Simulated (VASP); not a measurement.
**Quasiparticle energies of CaO (Lime) in VASP**

How does the gap of CaO (Lime) change from the starting functional to GW? The cell is of the rock-salt type, one of the forms listed for this formula. The start is a cell from a database of measured crystal structures.

Program: VASP 6.6.1. Level of theory: PBE; plane waves and PAW (Ca_sv_GW, O_GW), in the first sound run; inputs show where later runs differ. Results are calculated unless marked as measured.

This is a report of a sequence of runs, with most program output left out.

## Step 1: The starting structure

Symmetry: Fm-3m, No. 225, cubic system. Conventional cell: a = 4.813 Å, b = 4.813 Å, c = 4.813 Å, α = 90.00°, β = 90.00°, γ = 90.00°. Ca has 6 O at 2.41 Å nearest. Nearest to O lie 6 Ca at 2.41 Å. Farther neighbours and most contacts between anions are not listed.

As a file:

```xyz
2
Lattice="0.0000 2.4065 2.4065 2.4065 0.0000 2.4065 2.4065 2.4065 0.0000" Properties=species:S:1:pos:R:3 pbc="T T T"
Ca    0.0000    0.0000    0.0000
O     2.4065    2.4065    2.4065
```

## Step 2: Ground state

The orbitals come from a self-consistent PBE run with a tight EDIFF and a narrow smearing. KPOINTS_OPT adds the bands along a path, which shows whether the mesh holds the band edges.

File INCAR:

```
SYSTEM = CaO
PREC = Accurate
ENCUT = 440
EDIFF = 1E-08
NELM = 100
ISMEAR = 0
SIGMA = 0.01
LREAL = .FALSE.
ALGO = Normal
GGA = PE
NBANDS = 14
LORBIT = 11
LWAVE = .TRUE.
LCHARG = .FALSE.
KPAR = 8
```

File POSCAR:

```
CaO
1.0
    0.0000000000      2.4065000000      2.4065000000
    2.4065000000      0.0000000000      2.4065000000
    2.4065000000      2.4065000000      0.0000000000
Ca O
1 1
Direct
    0.0000000000      0.0000000000      0.0000000000
    0.5000000000      0.5000000000      0.5000000000
```

File KPOINTS:

```
Automatic mesh
0
Gamma
4 4 4
0 0 0
```

File KPOINTS_OPT:

```
Line mode
12
Line-mode
Reciprocal
  0.00000000   0.00000000   0.00000000 GAMMA
  0.50000000   0.00000000   0.50000000 X

  0.50000000   0.00000000   0.50000000 X
  0.50000000   0.25000000   0.75000000 W

  0.50000000   0.25000000   0.75000000 W
  0.37500000   0.37500000   0.75000000 K

  0.37500000   0.37500000   0.75000000 K
  0.00000000   0.00000000   0.00000000 GAMMA

  0.00000000   0.00000000   0.00000000 GAMMA
  0.50000000   0.50000000   0.50000000 L

  0.50000000   0.50000000   0.50000000 L
  0.62500000   0.25000000   0.62500000 U

  0.62500000   0.25000000   0.62500000 U
  0.50000000   0.25000000   0.75000000 W

  0.50000000   0.25000000   0.75000000 W
  0.50000000   0.50000000   0.50000000 L

  0.50000000   0.50000000   0.50000000 L
  0.37500000   0.37500000   0.75000000 K

  0.62500000   0.25000000   0.62500000 U
  0.50000000   0.00000000   0.50000000 X
```

The projector-augmented-wave data sets are Ca_sv_GW and O_GW (PBE family, release 64).

The run is started by

```sh
$ mpirun -np 8 vasp_std
```

It took 3.4 s on 8 MPI ranks of Intel Xeon Platinum 8559C (Emerald Rapids), shared host; peak memory 1 GiB; 20 s of CPU time.

This step gave:

* free energy (TOTEN): -17.77 eV
* Fermi energy: 4.687 eV
* pressure: -1.689 GPa
* least gap on mesh and path: 3.647 eV
* least direct gap on mesh and path: 4.027 eV

The highest empty bands on the path are converged less tightly, to about 0.1 eV. The electronic bands at the labelled points (eV, zero at the valence-band top; v1 is the highest filled band, c1 the lowest empty one):

```csv
point,v3,v2,v1,c1,c2,c3,c4
Γ,0.00,0.00,0.00,4.69,6.22,6.22,6.22
0.45 of the way,-1.59,-0.27,-0.27,4.88,6.37,7.80,7.80
X,-1.31,-0.38,-0.38,3.65,8.01,8.87,9.50
0.45 of the way,-1.28,-0.78,-0.62,4.34,8.22,8.44,9.30
W,-1.27,-1.07,-1.07,6.30,6.30,8.35,9.50
0.45 of the way,-1.30,-1.17,-0.89,5.52,7.23,8.41,9.36
K,-1.33,-1.22,-0.78,5.13,7.97,8.53,9.02
0.45 of the way,-1.91,-0.99,-0.64,6.17,7.17,7.36,8.14
Γ,0.00,0.00,0.00,4.69,6.22,6.22,6.22
0.45 of the way,-1.34,-0.57,-0.57,6.18,6.57,7.02,7.02
L,-2.62,-1.19,-1.19,7.03,8.33,8.33,8.45
0.45 of the way,-2.23,-1.15,-1.08,6.66,7.31,8.48,9.05
U,-1.33,-1.22,-0.78,5.13,7.97,8.53,9.02
0.45 of the way,-1.31,-1.19,-0.86,5.40,7.41,8.44,9.30
W,-1.27,-1.07,-1.07,6.30,6.30,8.35,9.50
0.45 of the way,-1.95,-1.11,-1.03,6.68,6.72,8.81,8.83
L,-2.62,-1.19,-1.19,7.03,8.33,8.33,8.45
0.45 of the way,-2.23,-1.15,-1.08,6.66,7.31,8.48,9.05
K,-1.33,-1.22,-0.78,5.13,7.97,8.53,9.02
jump to U,-1.33,-1.22,-0.78,5.13,7.97,8.53,9.02
0.45 of the way,-1.29,-0.75,-0.53,4.15,8.23,8.82,9.16
X,-1.31,-0.38,-0.38,3.65,8.01,8.87,9.50
```

Of the projections kept (Ca, O), the largest for each band there; the rest of the weight can lie on other orbitals:

```csv
point,v3,v2,v1,c1,c2,c3,c4
Γ,O 0.99,O 0.99,O 0.99,Ca 0.78,Ca 1.00,Ca 1.00,Ca 1.00
X,O 0.88,O 0.96,O 0.96,Ca 1.00,Ca 0.89,Ca 1.00,Ca 1.00
W,O 0.82,O 0.88,O 0.88,Ca 0.82,Ca 0.82,Ca 0.92,Ca 1.00
K,O 0.82,O 0.87,O 0.89,Ca 0.86,Ca 0.81,Ca 0.89,Ca 1.00
Γ,O 0.99,O 0.99,O 0.99,Ca 0.78,Ca 1.00,Ca 1.00,Ca 1.00
L,O 0.67,O 0.83,O 0.83,Ca 0.68,Ca 0.93,Ca 0.93,Ca 0.64
```

The cell has a gap of 3.65 eV on mesh and path.

## Step 3: Empty bands, functional PBE

ALGO = Exact makes the empty bands from the converged ground state in one step. LOPTICS writes the k-derivatives of the orbitals (WAVEDER), which give the long-wavelength limit of the screening.

File INCAR:

```
SYSTEM = CaO
PREC = Accurate
ENCUT = 440
ISMEAR = 0
SIGMA = 0.01
LREAL = .FALSE.
GGA = PE
NBANDS = 184
ALGO = Exact
NELM = 1
LWAVE = .TRUE.
LCHARG = .FALSE.
LOPTICS = .TRUE.
NEDOS = 1000
CSHIFT = 0.1
```

POSCAR is that of step 2.

KPOINTS is that of step 2.

The run is started by

```sh
$ mpirun -np 8 vasp_std
```

It took 2.2 s on 8 MPI ranks; peak memory 0.94 GiB.

The gap is read at the computed k points alone, so it is an upper bound if they miss the band edges.

A gap read on the k-mesh alone can miss the band edges.

This step gave:

```yaml
gap_on_the_k_mesh: 3.647 eV
least_direct_gap_on_the_k_mesh: 4.027 eV
```

WAVECAR now holds 184 bands for 16 electrons. Its independent-particle dielectric tensor has xx, yy, zz = 4.0, 4.0, 4.0 on this mesh, which isn't tested for convergence in mesh or bands and lacks local fields.

## Step 4: evGW0

This step: evGW0 on PBE; plane waves and PAW (Ca_sv_GW, O_GW) (VASP 6.6.1).

The lowest NBANDSGW levels in G are updated for four passes while W stays fixed, so the result depends less on the starting levels.

File INCAR:

```
SYSTEM = CaO
PREC = Accurate
ENCUT = 440
ISMEAR = 0
SIGMA = 0.01
LREAL = .FALSE.
GGA = PE
NBANDS = 184
ALGO = EVGW0
NELMGW = 4
ENCUTGW = 200
NOMEGA = 64
PRECFOCK = Fast
NBANDSGW = 16
LWAVE = .FALSE.
LCHARG = .FALSE.
```

POSCAR is that of step 3.

KPOINTS is that of step 3.

The run is started by

```sh
$ mpirun -np 8 vasp_std
```

Elapsed: 47 s, on 8 MPI ranks; peak memory 1.4 GiB; 6 min of CPU time.

This step gave:

```yaml
quasiparticle_gap_on_the_mesh: 6.448 eV
smallest_direct_quasiparticle_gap_on_the_mesh: 6.757 eV
gap_of_the_starting_orbitals_on_the_mesh: 3.647 eV
```

QP gap by iteration, by row:

```csv
iteration,gap (eV),direct gap (eV)
1,5.913,6.333
2,6.347,6.674
3,6.431,6.743
4,6.448,6.757
```

GW takes the gap from 3.647 to 6.448 eV. The last pass still moved it by +17 meV. The value holds for 184 bands, ENCUTGW = 200 eV and this mesh, and isn't shown to be converged in them.

## Step 5: evGW

This step: evGW on PBE; plane waves and PAW (Ca_sv_GW, O_GW) (VASP 6.6.1).

The levels are updated in both G and W; wider gaps weaken the screening and open the gap further.

Edit INCAR of step 4 so:

```diff
@@ -8,3 +8,3 @@
 NBANDS = 184
-ALGO = EVGW0
+ALGO = EVGW
 NELMGW = 4
```

POSCAR is that of step 4.

KPOINTS is that of step 4.

The run is started by

```sh
$ mpirun -np 8 vasp_std
```

It took 40 s on 8 MPI ranks; peak memory 1.5 GiB; 5.2 min of CPU time.

Numbers from this step:

* quasiparticle gap on the mesh: 7.274 eV
* smallest direct quasiparticle gap on the mesh: 7.548 eV

QP gap by iteration, by row:

```csv
iteration,gap (eV),direct gap (eV)
1,5.913,6.333
2,6.848,7.147
3,7.17,7.449
4,7.274,7.548
```

GW takes the gap from 3.647 to 7.274 eV. That is +825 meV against evGW0 on PBE. The last pass still moved it by +103 meV. The value holds for 184 bands, ENCUTGW = 200 eV and this mesh, and isn't shown to be converged in them.

## Step 6: QPGW0

This step: QPGW0 on PBE; plane waves and PAW (Ca_sv_GW, O_GW) (VASP 6.6.1).

Here the orbitals are updated too, by diagonalising a Hermitian self-energy in the bands up to NBANDSGW.

Edit INCAR of step 5 so:

```diff
@@ -8,3 +8,3 @@
 NBANDS = 184
-ALGO = EVGW
+ALGO = QPGW0
 NELMGW = 4
@@ -13,3 +13,3 @@
 PRECFOCK = Fast
-NBANDSGW = 16
+NBANDSGW = 24
 LWAVE = .FALSE.
```

POSCAR is that of step 5.

KPOINTS is that of step 5.

The run is started by

```sh
$ mpirun -np 8 vasp_std
```

Elapsed: 1.9 min, on 8 MPI ranks; peak memory 2 GiB.

Numbers from this step:

```yaml
quasiparticle_gap_on_the_mesh: 6.661 eV
smallest_direct_quasiparticle_gap_on_the_mesh: 7.100 eV
```

QP gap by iteration, by row:

```csv
iteration,gap (eV),direct gap (eV)
1,5.857,6.339
2,6.238,6.733
3,6.549,7.003
4,6.661,7.1
```

GW takes the gap from 3.647 to 6.661 eV. That is +213 meV against evGW0 on PBE. The last pass still moved it by +112 meV. The value holds for 184 bands, ENCUTGW = 200 eV and this mesh, and isn't shown to be converged in them.

## Step 7: Orbitals for another starting point

This step: PBE; plane waves and PAW (Ca_sv_GW, O_GW) (VASP 6.6.1).

A hybrid converges faster from good orbitals, so a cheap PBE run writes WAVECAR first.

File INCAR:

```
SYSTEM = CaO
PREC = Accurate
ENCUT = 440
EDIFF = 1E-05
NELM = 100
ISMEAR = 0
SIGMA = 0.01
LREAL = .FALSE.
ALGO = Normal
GGA = PE
NBANDS = 14
LORBIT = 11
LWAVE = .TRUE.
LCHARG = .FALSE.
KPAR = 8
```

POSCAR is that of step 6.

KPOINTS is that of step 6.

The run is started by

```sh
$ mpirun -np 8 vasp_std
```

The job ended after 1.6 s (8 MPI ranks; peak memory 1 GiB; 6.7 s of CPU time).

Numbers from this step:

- pressure: -1.637 GPa
- gap on the k-mesh: 3.646 eV

The run ends at a pressure of -1.64 GPa.

## Step 8: Another starting point

This step: HSE06; plane waves and PAW (Ca_sv_GW, O_GW) (VASP 6.6.1).

To see how much the result owes to its start, the ground state is made again with HSE06. EDIFF is tight for accurate orbitals, and a narrow smearing avoids fractional occupations.

File INCAR:

```
SYSTEM = CaO
PREC = Accurate
ENCUT = 440
EDIFF = 1E-08
NELM = 100
ISMEAR = 0
SIGMA = 0.01
LREAL = .FALSE.
ALGO = Normal
LHFCALC = .TRUE.
AEXX = 0.25
GGA = PE
HFSCREEN = 0.2
LASPH = .TRUE.
NBANDS = 14
PRECFOCK = Fast
LORBIT = 11
LWAVE = .TRUE.
LCHARG = .FALSE.
KPAR = 8
```

POSCAR is that of step 7.

KPOINTS is that of step 7.

The run starts from files that an earlier step left in the folder.

The run is started by

```sh
$ mpirun -np 8 vasp_std
```

It took 14 s on 8 MPI ranks; peak memory 1.7 GiB; 1.7 min of CPU time.

The k-mesh is coarse for exact exchange; levels may shift by about 0.1 eV on a finer one. The PAW data sets were made with PBE, which is usual practice but a small mismatch for other functionals.

Numbers from this step:

| Quantity | Value |
| --- | --- |
| free energy (TOTEN) | -20.82 eV |
| Fermi energy | 3.688 eV |
| gap on the k-mesh | 5.343 eV |
| least direct gap on the k-mesh | 5.774 eV |

## Step 9: Empty bands, functional HSE06

The next step needs empty bands that the ground-state run didn't converge, so the Hamiltonian is diagonalised exactly for NBANDS bands, in a single step. LOPTICS writes the k-derivatives of the orbitals (WAVEDER), which give the long-wavelength limit of the screening.

File INCAR:

```
SYSTEM = CaO
PREC = Accurate
ENCUT = 440
ISMEAR = 0
SIGMA = 0.01
LREAL = .FALSE.
LHFCALC = .TRUE.
AEXX = 0.25
GGA = PE
HFSCREEN = 0.2
LASPH = .TRUE.
NBANDS = 184
PRECFOCK = Fast
ALGO = Exact
NELM = 1
LWAVE = .TRUE.
LCHARG = .FALSE.
LOPTICS = .TRUE.
NEDOS = 1000
CSHIFT = 0.1
```

POSCAR is that of step 8.

KPOINTS is that of step 8.

The run starts from files that an earlier step left in the folder.

The run is started by

```sh
$ mpirun -np 8 vasp_std
```

Run time: 26 s. Hardware: 8 MPI ranks; peak memory 1.8 GiB; 3.3 min of CPU time.

## Step 10: G0W0

This step: G0W0 on HSE06; plane waves and PAW (Ca_sv_GW, O_GW) (VASP 6.6.1).

One pass of GW corrects the levels to first order, with G and W from the starting orbitals.

File INCAR:

```
SYSTEM = CaO
PREC = Accurate
ENCUT = 440
ISMEAR = 0
SIGMA = 0.01
LREAL = .FALSE.
LHFCALC = .TRUE.
AEXX = 0.25
GGA = PE
HFSCREEN = 0.2
LASPH = .TRUE.
NBANDS = 184
PRECFOCK = Fast
ALGO = EVGW0
NELMGW = 1
ENCUTGW = 200
NOMEGA = 64
NBANDSGW = 16
LWAVE = .FALSE.
LCHARG = .FALSE.
```

POSCAR is that of step 9.

KPOINTS is that of step 9.

The run starts from files that an earlier step left in the folder.

The run is started by

```sh
$ mpirun -np 8 vasp_std
```

Elapsed: 13 s, on 8 MPI ranks; peak memory 2.2 GiB.

Numbers from this step:

- quasiparticle gap on the mesh: 6.633 eV
- smallest direct quasiparticle gap on the mesh: 7.116 eV
- gap of the starting orbitals on the mesh: 5.343 eV

GW takes the gap from 5.343 to 6.633 eV. That is +720 meV against the one-shot pass on PBE. The value holds for 184 bands, ENCUTGW = 200 eV and this mesh, and isn't shown to be converged in them.

## Step 11: Summary

This step: GW series: evGW0 on PBE, evGW on PBE, QPGW0 on PBE, G0W0 on HSE06; plane waves and PAW (VASP 6.6.1).

This step runs nothing: it gathers the runs above.

Cost is wall time times ranks on a shared host, with the step that makes the empty bands. GW runs:

```csv
level,bands,ENCUTGW (eV),NOMEGA,k mesh,starting gap (eV),quasiparticle gap (eV),direct gap (eV),cost (core minutes)
evGW0 on PBE,184,200,64,4x4x4,3.647,6.448,6.757,6.56
evGW on PBE,184,200,64,4x4x4,3.647,7.274,7.548,5.63
QPGW0 on PBE,184,200,64,4x4x4,3.647,6.661,7.1,15.63
G0W0 on HSE06,184,200,64,4x4x4,5.343,6.633,7.116,5.2
```

## Step 12: Results

| Quantity | Value |
| --- | --- |
| evGW0 on PBE, 184 bands, ENCUTGW 200 eV, NOMEGA 64, mesh 4×4×4 | 3.647 → 6.448 eV |
| evGW on PBE, 184 bands, ENCUTGW 200 eV, NOMEGA 64, mesh 4×4×4 | 3.647 → 7.274 eV |
| QPGW0 on PBE, 184 bands, ENCUTGW 200 eV, NOMEGA 64, mesh 4×4×4 | 3.647 → 6.661 eV |
| G0W0 on HSE06, 184 bands, ENCUTGW 200 eV, NOMEGA 64, mesh 4×4×4 | 5.343 → 6.633 eV |

**Reading.** evGW0 gives a quasiparticle gap of 6.448 eV on the mesh, 2.80 eV over the PBE gap on the same mesh. On mesh and path the starting valence top lies at Γ and the conduction bottom at (0.5, 0.5, 0), so the starting gap is indirect. Both points lie on the GW mesh. Over the final values of the levels run here the gap spans 6.45 to 7.27 eV. In evGW0 the first pass, which is the one-shot result, gives 5.913 eV and pass 4 gives 6.448 eV; the last pass changed the gap by +17 meV, so more passes would move it further. In evGW the first pass, which is the one-shot result, gives 5.913 eV and pass 4 gives 7.274 eV; the last pass changed the gap by +103 meV, so more passes would move it further. In QPGW0 the first pass gives 5.857 eV and pass 4 gives 6.661 eV; the last pass changed the gap by +112 meV, so more passes would move it further. One-shot gaps: 5.913 eV from PBE and 6.633 eV from HSE06. The starting gaps span 1.70 eV and the one-shot gaps 0.72 eV. Bands, response cutoff and mesh weren't tested for convergence. On a mesh this coarse the value is a test of cost more than a converged gap. Not tabulated here, as repeats of values shown or as unfit to read for their mesh, reference level or band range: eps2 curves (empty bands); eps1 curves and static values (empty bands); gaps (empty bands).

## Rerun on a finer frequency grid

VASP gave no warning about it, but the frequency grid of the run of step 4 is coarse. With NOMEGA = 64 and the range left to VASP, the grid reaches 322 eV, and near 10 eV its points lie 0.89 eV apart. Unless CSHIFT is set, fewer frequencies also mean a wider broadening of the response, and a wide broadening shifts the quasiparticle levels.

The cure is more frequencies, with the end of the grid's dense part (OMEGAMAX) set by hand. CSHIFT is fixed as well, or the broadening would change with every grid. After a fresh ground state and empty bands, the GW step runs with these changes:

```diff
-NOMEGA = 64
+NOMEGA = 384
+MAXMEM = 1400
+OMEGAMAX = 30
+CSHIFT = 0.2
```

MAXMEM only caps each rank's memory. Started by `mpirun -np 8 vasp_std`, it gives these band edges in OUTCAR:

```text
 k-point   1 :       0.0000    0.0000    0.0000
  band No. old QP-enery  QP-energies   sigma(KS)   T+V_ion+V_H  V^pw_x(r,r')   Z            occupation Imag(sigma)
    ...
      8       3.3031       3.2924     -20.4536      23.7424     -24.4870       0.7482       2.0000       0.0408
    ...
 k-point   7 :       0.5000    0.5000    0.0000
  band No. old QP-enery  QP-energies   sigma(KS)   T+V_ion+V_H  V^pw_x(r,r')   Z            occupation Imag(sigma)
    ...
      9       9.6968       9.7012      -9.8036      19.5056      -5.5867       0.8300       0.0000      -0.0390
```

The series that tests it:

| run | NOMEGA | OMEGAMAX (eV) | CSHIFT (eV) | spacing near 10 eV (eV) | gap (eV) | wall time |
| --- | --- | --- | --- | --- | --- | --- |
| first run | 64 | default | default | 0.89 | 6.448 | 47 s |
| the same again | 64 | default | default | 0.89 | 6.448 | 79 s |
| test | 192 | 30 | 0.4 | 0.30 | 6.432 | 1.8 min |
| test | 192 | 30 | 0.2 | 0.30 | 6.416 | 1.7 min |
| rerun | 384 | 30 | 0.2 | 0.15 | 6.409 | 2.7 min |

Doubling the grid from 192 to 384 points moves the gap by 7 meV. Halving the broadening from 0.4 to 0.2 eV moves it by 16 meV. That leaves about 0.02 eV of doubt from the frequency integration. The first run was on 8 MPI ranks of Intel Xeon Platinum 8559C (Emerald Rapids), shared host. The new runs used another build of VASP 6.6.1, on 8 MPI ranks of AMD EPYC (Zen 4) in a virtual machine, shared host.

Each of these GW runs was repeated in this way:

| run | first gap (eV) | rerun (eV) | change (eV) | direct gap (eV) | NOMEGA | last doubling (eV) | wall time, on various hosts |
| --- | --- | --- | --- | --- | --- | --- | --- |
| evGW0 on PBE (step 4) | 6.448 | 6.409 | -0.039 | 6.757 → 6.720 | 64 → 384 | -0.007 | 47 s (8 ranks) → 2.7 min (8 ranks) |
| evGW on PBE (step 5) | 7.274 | 7.255 | -0.018 | 7.548 → 7.527 | 64 → 384 | -0.009 | 40 s (8 ranks) → 3.2 min (8 ranks) |
| QPGW0 on PBE (step 6) | 6.661 | 6.629 | -0.032 | 7.100 → 7.074 | 64 → 768 (with CSHIFT = 0.4) | 0.000 | 1.9 min (8 ranks) → 9.2 min (8 ranks) |
| G0W0 on HSE06 (step 10) | 6.633 | 6.615 | -0.018 | 7.116 → 7.101 | 64 → 384 | -0.005 | 13 s (8 ranks) → 70 s (8 ranks) |

The gaps move by -0.039 to -0.018 eV. The reruns' values replace the first ones, but for the doubts below. Anything else that rests on VASP's first quasiparticle levels still carries the first grid's error. Convergence in the bands, the response cutoff and the k mesh is a separate matter, which this test doesn't settle.

- EvGW on PBE (step 5). The last of its 4 passes still moves the gap by 0.10 eV, so it hasn't reached self-consistency.
- QPGW0 on PBE (step 6). Iterated levels are sensitive to grid and broadening: over the finer runs of its series the gap ranges from 6.63 to 6.70 eV and the direct gap from 7.07 to 7.13 eV, so the rerun's is at least that uncertain. The last of its 4 passes still moves the gap by 0.10 eV, so it hasn't reached self-consistency.

[Lines on the potential files, build, host, timing and source positions are cut from VASP's logs without a mark.]

[Logs are printed without paths, hosts, clocks, repeated set-up lines and the standing remarks that a program may print on its own settings, such as how far it seeks lower states.]

[Hosts, paths, dates, database ids (printed as entryN), source tags and the programs' standing remarks are cut or masked in the printed files.]

[Pressures printed for these runs are not shown converged in the cutoff: they can be off by several GPa and have the wrong sign.]
